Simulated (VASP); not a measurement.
Runs of VASP 6.6.1 on NaCl. The structure is that of space group Fm-3m (No. 225), or close to it. The cells are those of the table. 

```tsv
level	potentials or basis	cell	k mesh	cutoff (eV)	grid for exact exchange (PRECFOCK)	share of exact exchange	screening parameter	mended	gap on the mesh (eV)	pressure (GPa)
HSE06	VASP PAW PBE potentials, release 64 (Na_pv, Cl)	a = 3.964 Å, angles 60.0°, 2 atoms	6 × 6 × 6	520	Normal	0.25	0.2079 1/Å	-	6.55	(b)
r2SCAN	VASP PAW PBE potentials, release 64 (Na_sv, Cl)	a = 4.162 Å, angles 60.0°, 2 atoms	8 × 8 × 8	660	-	-	-	-	5.41	-
HSE06	VASP PAW PBE potentials, release 64 (Na_pv, Cl)	a = 4.162 Å, angles 60.0°, 2 atoms	6 × 6 × 6	520	Normal	0.25	0.2079 1/Å	-	5.98	-2.3
r2SCAN	VASP PAW PBE potentials, release 64 (Na_sv, Cl)	a = 4.162 Å, angles 60.0°, 2 atoms	8 × 8 × 8	970	-	-	-	yes	5.41	(a)
```

Alike in all rows: task single point; no spin polarisation; smearing gaussian 0.01 eV.

Question: Fill in the values left out.

Answer: (a) -3.1; (b) 0.7.

Caveats: the PAW data sets were made with another functional, which shifts forces and pressure a little; the cutoff is under 1.25 times the usual one of these potentials, so pressure, stress and relaxed cells hold a basis-set (Pulay) error (at least some runs); the cell stands under tension (at least some runs).

A k mesh can miss the band edges.

The runs don't all hold the same shells in valence.

Refining the calculation:

A setting needs another look in one of the VASP runs behind these results (NaCl, r2SCAN, 8×8×8 mesh, Na_sv). ENCUT = 660 eV leaves little margin over the default cutoff (ENMAX) of the Na_sv potential. An incomplete basis shows most in the stress, where it acts as a false pressure (Pulay stress), and so also in a relaxed cell. The usual choice for stresses is about 1.3 times the largest ENMAX.

The run was repeated with this line in the INCAR, all else as before:

```
ENCUT = 840
```

|  | first run | second run |
| --- | --- | --- |
| pressure (GPa) | -4.77 | -2.96 |
| gap on the k mesh (eV) | 5.41 | 5.42 |

With the change the pressure rises by 1.81 GPa. As far as this setting goes, the second run's values are the better ones. The other settings and the input cell are as before, and weren't tested.

Both runs used VASP 6.6.1, the later one in a build with local bug fixes that don't change this comparison. The second took 101 s on one core of an Intel Xeon Platinum 8375C, on a shared host.

The runs were launched with:

```sh
mpirun -np 1 vasp_std > vasp.out
```
